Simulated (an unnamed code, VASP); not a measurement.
# HfTe2 in two plane-wave programs

Wanted: the spread between two codes on one cell, functional and k mesh. The cell is taken from a series of runs on this material, whose earlier steps may have relaxed, scaled, displaced or heated it; both programs get it as it stands.

Program: the unnamed code. Level of theory: plane waves, with VASP 6.6.1 beside it; LDA. Results are calculated unless marked as measured.

### Step 1. Set-up

The cell holds 3 atoms: 1 Hf and 2 Te. Its edges and angles: a = 3.840 Å, b = 3.811 Å, c = 31.000 Å, α = 90.0°, β = 90.0°, γ = 120.2°. Vacuum lies along c.

### Step 2. The unnamed code: zone-centre phonons, LDA

The unnamed code runs on its PAW soft_1 files.

Second derivatives magnify differences that forces hide, and they need a tight electronic threshold.

File input.yaml:

```yaml
crystal:
  lattice:
    - [3.8399401, 0.0, 0.0]
    - [-1.91997005, 3.2925600749, 0.0]
    - [0.0, 0.0, 31.0]
  atoms:
    - { symbol: Hf, position: [0.33243998, 0.66487996, 0.3225806452] }
    - { symbol: Te, position: [0.6671133433, 0.3342266866, 0.3814470685] }
    - { symbol: Te, position: [0.6671133433, 0.3342266866, 0.2637142219] }
  periodic: [true, true, false]
kpoints:
  mp_grid: { grid: [12, 12, 1] }
hamiltonian:
  xc: lda
  pseudopotentials: { kind: paw, paw: { folder: soft_1 }, xc_functional: pbe }
scf:
  occupations: { method: gaussian, width: 0.02 }
output:
  eigenvalues: true
phonons:
  method: dfpt
```

The run is started by

```console
$ dft run input.yaml --threads 4 --pin off --max-ram 16384MiB --backend cpu --events-out ev --progress --plain --runs-dir out
```

Numbers of over 12 decimals in the logs are rounded to 6 here.

What it wrote:

```text
Warning: crystal.symmetry: narrowed to the stabiliser of the run's FFT grids — unitary ops 4 → 2. A phonons.method: dfpt run fills in the rows of the dynamical matrix that it does not solve by its symmetry operations, which is exact only for operations that map its FFT grids onto themselves: filled in by any other, the frequencies could depend on the order in which like atoms are typed, or, by more than the grids' own error, on where the crystal sits among the grids' points. Excluded: 2 operations. The run can therefore solve more perturbations, solve them on more k-points, or both, and cost more. [rest of the remark cut]
Engine: dft, aarch64-unknown-linux-gnu
Pseudopotentials: kind: paw
Pseudopotential: Hf, paw, valence charge 26, recommended cutoff 420 eV (normal), soft_1/Hf.paw
Pseudopotential: Te, paw, valence charge 16, recommended cutoff 420 eV (normal), soft_1/Te.paw
Functional definition: SPW92
  exchange = slater_x
  correlation = pw_c
Crystal: 3 atoms, lattice volume = 391.940 Å³
Basis set: ecut = 420 eV, 7659 PW (Γ), exchange–correlation on 54×54×432 points (8 copies of the dense FFT grid, shifted against one another)
Bands: 35, of which v1, the nominal top of the filled ones, is band 29 counted from 1 (28 counted from 0)
Symmetry: 4 space group operations
k-points: 43 of 144 (irreducible under 2 space group operations, time reversal used)
Non-local potential: Hf, projectors of the file, l = 0: 3, l = 1: 2, l = 2: 2, l = 3: 3
Non-local potential: Te, projectors of the file, l = 0: 2, l = 1: 2, l = 2: 2, l = 3: 1
PAW form: soft (Blöchl's): semilocal exchange-correlation on the pseudo side does not see the compensation charge
PAW frozen core: Hf, regenerated for the run's functional, and the local potential with it (the file was generated under x = pbe(κ = 0.804, μ = 0.219515), c = pbe(β = 0.066725))
PAW frozen core: Te, regenerated for the run's functional, and the local potential with it (the file was generated under x = pbe(κ = 0.804, μ = 0.219515), c = pbe(β = 0.066725))
PAW one-centre angular grid: Hf, 590 points (default); XC on 64 Gauss nodes
PAW one-centre angular grid: Te, 590 points (default); XC on 64 Gauss nodes
Initial density: superposition of atomic densities (neutral atoms: chi_scale 0, normalization atom)
Initial wavefunctions: pseudopotential atomic-orbital guess
Functional: x = slater, c = lda
iter 1 solved again at ethr=1.92e-3 eV; its pass at ethr=3.10e-3 eV (dr2=1.11e0 eV) is discarded
SCF iter   1: F=—  HF=-29134.204894 eV  |F-HF|=—  |Δ(HF+E_count)|=         —  Δρ=1.40e-2  dr2=1.12e0  ethr=1.92e-3  ⟨swp⟩=1.6  Hψ=11817  notcnv=0
preconditioner: auto → Resta (q_TF=auto, 1.984 Å⁻¹)  ε∞=1.9  [insulator: Δε(μ)=0.379 eV  Ē_g=11.140 eV  σ=0.020 eV  W_gap=1.00  n_scr=48 (ndim 8)  ℏωp=10.3 eV  f_vac=0.750  D(μ)=0.00/eV (n_scr^D=0)  ε∞_Penn≈1.9  vacuum switching on, ρ_ref=9.0e-3 e/Å³]
SCF iter   2: F=—  HF=-29133.882155 eV  |F-HF|=—  |Δ(HF+E_count)|=   3.23e-1  Δρ=6.19e-3  dr2=1.58e-1  ethr=1.92e-3  ⟨swp⟩=3.7  Hψ=2781  notcnv=0  defer=2
SCF iter   3: F=—  HF=-29133.870781 eV  |F-HF|=—  |Δ(HF+E_count)|=   1.14e-2  Δρ=3.14e-3  dr2=1.48e-1  ethr=2.73e-4  ⟨swp⟩=5.3  Hψ=4030  notcnv=0  defer=2
SCF iter   4: F=—  HF=-29133.847887 eV  |F-HF|=—  |Δ(HF+E_count)|=   2.29e-2  Δρ=1.44e-3  dr2=1.37e-2  ethr=2.55e-4  ⟨swp⟩=4.9  Hψ=3098  notcnv=0  defer=11
SCF iter   5: F=—  HF=-29133.846420 eV  |F-HF|=—  |Δ(HF+E_count)|=   1.47e-3  Δρ=4.14e-4  dr2=4.62e-4  ethr=2.35e-5  ⟨swp⟩=3.1  Hψ=2734  notcnv=0  defer=29
SCF iter   6: F=—  HF=-29133.846464 eV  |F-HF|=—  |Δ(HF+E_count)|=   4.35e-5  Δρ=1.66e-4  dr2=6.43e-5  ethr=7.97e-7  ⟨swp⟩=3.2  Hψ=3180  notcnv=0  defer=29
SCF iter   7: F=—  HF=-29133.846458 eV  |F-HF|=—  |Δ(HF+E_count)|=   6.15e-6  Δρ=8.19e-5  dr2=2.16e-5  ethr=1.11e-7  ⟨swp⟩=3.0  Hψ=3283  notcnv=0  defer=29
SCF iter   8: F=—  HF=-29133.846445 eV  |F-HF|=—  |Δ(HF+E_count)|=   1.30e-5  Δρ=3.26e-5  dr2=3.34e-6  ethr=3.72e-8  ⟨swp⟩=2.8  Hψ=3101  notcnv=0  defer=29
SCF iter   9: F=—  HF=-29133.846526 eV  |F-HF|=—  |Δ(HF+E_count)|=   8.08e-5  Δρ=3.55e-6  dr2=6.03e-8  ethr=5.77e-9  ⟨swp⟩=3.0  Hψ=3137  notcnv=0  defer=29
SCF iter  10: F=—  HF=-29133.846526 eV  |F-HF|=—  |Δ(HF+E_count)|=   2.19e-8  Δρ=1.68e-6  dr2=9.47e-9  ethr=1.04e-10  ⟨swp⟩=3.6  Hψ=3523  notcnv=0  defer=29
SCF iter  11: F=—  HF=-29133.846526 eV  |F-HF|=—  |Δ(HF+E_count)|=   2.38e-9  Δρ=3.15e-7  dr2=6.18e-10  ethr=1.63e-11  ⟨swp⟩=3.1  Hψ=3054  notcnv=0  defer=29
SCF iter  12: F=—  HF=-29133.846526 eV  |F-HF|=—  |Δ(HF+E_count)|=  8.37e-11  Δρ=8.97e-8  dr2=7.67e-11  ethr=1.07e-12  ⟨swp⟩=4.1  Hψ=3617  notcnv=0  defer=29
SCF iter  13: F=—  HF=-29133.846526 eV  |F-HF|=—  |Δ(HF+E_count)|=  7.64e-11  Δρ=4.09e-8  dr2=2.49e-11  ethr=1.00e-12  ⟨swp⟩=15.7  Hψ=10769  notcnv=0
SCF iter  14: F=-29133.846526 eV  HF=-29133.846526 eV  |F-HF|=1.38e-10  |Δ(HF+E_count)|=  5.82e-11  Δρ=1.55e-8  dr2=1.05e-12  ethr=1.00e-12  ⟨swp⟩=7.1  Hψ=6663  notcnv=0
SCF 1 converged in 14 iterations: F = -29133.846526 eV  dr2 = 1.05e-12
  greatest PAW one-centre occupation: 0.999 electrons in one spin orbital (limit 2), on the Te atom at site 2 (counted from 0), in its partial waves of l = 2
DFPT response loops at Γ: preconditioner auto → none (partly filled bands, converged f_vac=0.755); β = 0.50; Broyden in place of MSR1
SCF converged after 14 iterations
Free energy (F): -29133.846526 eV
Harris-Foulkes:  -29133.846526 eV  (|F-HF|=1.38e-10)
Internal energy: -29133.846525 eV  (E = F + TS)
E sigma→0 (E₀):  -29133.846525 eV
Entropy (-TS):   -0.000000 eV (-0.000 meV/atom)
Fermi energy:    -5.496835 eV
--- Per-component energies (eV) ---
  E_band       = -1584.370000
  E_kinetic    = 756.082759
  E_local      = -157053.253229  (includes V_loc(G=0)·N_el)
  E_nonlocal   = 218.026197
  E_hartree    = 77910.540636
  E_xc         = -507.527327
  E_vxc        = -459.152431  (∫ρ·V_xc dr)
  E_paw        = -16494.369581  (= ΣΔE_a)
  E_vpaw       = -867.154581  (= ΣTr[D̂ρ^β])
  E_aug_tail   = 0.000264  (compensation charges beyond the density's cutoff)
  E_ewald      = 66032.839383
  E_core_change = 3.814372  (= ΣΔE_core)
  E_smearing   = -0.000000  (= −TS)
  E_closure    = -0.000000  (closes the sum)
  Σ components = -29133.846526   (vs F -29133.846526, Δ=0.00e0)
--- Band table (eV; the first three rows and the last of 43) ---
  k-point 0: bands = [... 25 lower, -6.5384, -6.5161, -5.6351, -5.5511, -4.3030, -2.1381, -2.1290, -2.0129, ... 2 higher]
  k-point 1: bands = [... 25 lower, -6.6151, -6.5631, -5.7886, -5.6820, -4.3503, -2.2878, -2.2478, -2.1155, ... 2 higher]
  k-point 2: bands = [... 25 lower, -6.9673, -6.4299, -6.1447, -5.9834, -4.5661, -2.5921, -2.3640, -2.3279, ... 2 higher]
  k-point 42: bands = [... 25 lower, -8.3124, -7.6796, -7.5699, -6.2585, -4.7558, -2.6587, -2.2830, -1.8359, ... 2 higher]
--- Phonons (Γ-DFPT): 9 representative perturbations + reference, on 43 of 144 k-points (Σ response iterations 37) ---
  ASR residual: 2.062e-4 → 0.000e0 eV/Å²; symmetrization residual: 7.256e-6 eV/Å²
  The last average, over the group as it would stand without the narrowing to the FFT grids, took up to 4.324e-5 eV/Å² of the zone centre's force constants
  ASR residual per site (eV/Å²): 2.06e-4 8.44e-5 7.11e-5
  Γ frequencies (cm⁻¹): 0.00 0.00 0.00 57.08 60.00 123.59 128.76 159.89 181.22
  non-analytic LO–TO correction: not included (Born effective charges unavailable; polar crystals: no LO–TO splitting at Γ)
```

Wall time 2.5 min (4 threads of Arm Neoverse V2, shared host); peak memory 2 GiB.

Reading the cycles: dr2 is the Hartree energy of the density residual (eV), the measure of convergence; HF is the Harris–Foulkes estimate of the energy, which meets the free energy F at convergence.

(Continued in part 2 of 3.)

[Lines on the potential files, build, host, timing and source positions are cut from VASP's logs without a mark.]

[Logs are printed without paths, hosts, clocks, repeated set-up lines and the standing remarks that a program may print on its own settings, such as how far it seeks lower states.]

[Hosts, paths, dates, database ids (printed as entryN), source tags and the programs' standing remarks are cut or masked in the printed files.]

[VASP runs that did not converge can be left out without a line of their own.]
